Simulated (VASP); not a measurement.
Write the native input for VASP 6.6.1 that does the following.

```
Task                            : G0W0 quasiparticle levels
Functional                      : PBE
Potentials or basis             : VASP PAW PBE potentials, release 64 (Mo_sv_GW, S_GW)
Cutoff                          : 500 eV
k mesh                          : 4 × 4 × 1
Occupations                     : gaussian, width 0.01 eV
Spin                            : no spin polarisation
GW scheme                       : G0W0
GW iterations                   : 1
Cutoff of the response function : 120
Frequency points                : 50
Empty bands                     : 320
Further INCAR settings          : ALGO = EVGW0; EDIFF = 1e-08; NBANDS = 346
```

Crystal: MoS2.

```xyz
6
Lattice="3.1690 0.0000 0.0000 -1.5845 2.7444 0.0000 0.0000 0.0000 12.3240" Properties=species:S:1:pos:R:3 pbc="T T T"
Mo    1.5845    0.9148    9.2430
Mo    0.0000    1.8296    3.0810
S     1.5845    0.9148    4.6461
S     0.0000    1.8296   10.8081
S     1.5845    0.9148    1.5159
S     0.0000    1.8296    7.6779
```

The input as run:

POSCAR

```
MoS2
1.0
    3.1690000000      0.0000000000      0.0000000000
   -1.5845000000      2.7444345046      0.0000000000
    0.0000000000      0.0000000000     12.3240000000
Mo S
2 4
Direct
    0.6666666667      0.3333333333      0.7500000000
    0.3333333333      0.6666666667      0.2500000000
    0.6666666667      0.3333333333      0.3770000000
    0.3333333333      0.6666666667      0.8770000000
    0.6666666667      0.3333333333      0.1230000000
    0.3333333333      0.6666666667      0.6230000000
```

INCAR.step1

```
SYSTEM = MoS2
PREC = Accurate
ENCUT = 500
EDIFF = 1E-8
ISMEAR = 0
SIGMA = 0.01
LREAL = .False.
LASPH = .True.
NELM = 100
ALGO = Normal
LWAVE = .True.
LCHARG = .False.
GGA = PE
KPAR = 4
```

INCAR.step2

```
SYSTEM = MoS2
PREC = Accurate
ENCUT = 500
EDIFF = 1E-8
ISMEAR = 0
SIGMA = 0.01
LREAL = .False.
LASPH = .True.
NELM = 1
ALGO = Exact
LWAVE = .True.
LCHARG = .False.
GGA = PE
NBANDS = 346
LOPTICS = .True.
ISTART = 1
KPAR = 4
```

INCAR.step3

```
SYSTEM = MoS2
PREC = Accurate
ENCUT = 500
EDIFF = 1E-8
ISMEAR = 0
SIGMA = 0.01
LREAL = .False.
LASPH = .True.
ALGO = EVGW0
LWAVE = .False.
LCHARG = .False.
GGA = PE
NELMGW = 1
NBANDS = 346
ENCUTGW = 120
NOMEGA = 50
PRECFOCK = Fast
ISTART = 1
NBANDSGW = 34
KPAR = 4
```

KPOINTS

```
regular mesh
0
Gamma
  4 4 1
  0 0 0
```

Potentials or basis: VASP PAW PBE potentials, release 64 (Mo_sv_GW, S_GW).

The run is started by

```sh
$ cat potpaw_PBE.64/Mo_sv_GW/POTCAR potpaw_PBE.64/S_GW/POTCAR > POTCAR
$ cp INCAR.step1 INCAR
$ mpirun -np 4 vasp_std > vasp.out
$ cp INCAR.step2 INCAR
$ mpirun -np 4 vasp_std > vasp.out
$ cp INCAR.step3 INCAR
$ mpirun -np 4 vasp_std > vasp.out
```

It gave:

```json
{"Band gap on the k mesh, mean-field level": "1.21 eV, indirect (least direct gap 2.10 eV)", "Quasiparticle gap": "1.74 eV", "Least direct quasiparticle gap": "2.71 eV"}
```

Caveat: the k mesh is coarse (spacing up to 0.57 Å⁻¹), so the values aren't converged; screening cutoff and mesh are small and nothing is extrapolated, so the quasiparticle values aren't converged; an odd mesh through Γ misses points on the zone boundary, where band edges often lie.

Wall time 3.8 min on 4 MPI ranks on Intel(R) Xeon(R) 6975P-C (Granite Rapids), with other jobs on the host, peak memory 1.2 GiB a rank.

Follow-up:

There is a warning in the output of the VASP run above:

```
Automatic setting of frequency mesh for GW failed. Frequency mesh
properly not suitable for determining QP energies. Consider
increasing number of kpoints.
```

The frequency grid, with NOMEGA = 50 and OMEGAMAX left to VASP, is too coarse for a Kohn–Sham gap of 1.21 eV. By default VASP stretches the grid to reach the deepest valence level, and Mo_sv_GW holds deep semicore states, so few points are left for the transitions near the gap. The warning speaks of k-points, but it appears when OMEGAMAX/NOMEGA is more than about half the Kohn–Sham gap, and a denser frequency grid ends it on the same k mesh.

So the calculation was run again with these lines in the INCAR, all else as before:

```
NOMEGA = 96
OMEGAMAX = 30
```

The warning no longer appears. A third run, with NOMEGA = 192, tests whether that is enough.

|  | first run | second run | third run |
| --- | --- | --- | --- |
| quasiparticle gap (eV) | 1.74 | 1.62 | 1.62 |
| least direct quasiparticle gap (eV) | 2.71 | 2.59 | 2.58 |

The coarse grid made the gap 0.12 eV too wide. Refining further doesn't move it, so about 1.62 eV is the value to keep from these settings. The k mesh, the bands and the response cutoff are unchanged, so this says nothing about their convergence.

All runs used VASP 6.6.1, the later ones in a build with local bug fixes that don't change this comparison. The second took 9.6 min on one core of an Intel Xeon 6975P-C, on a shared host.
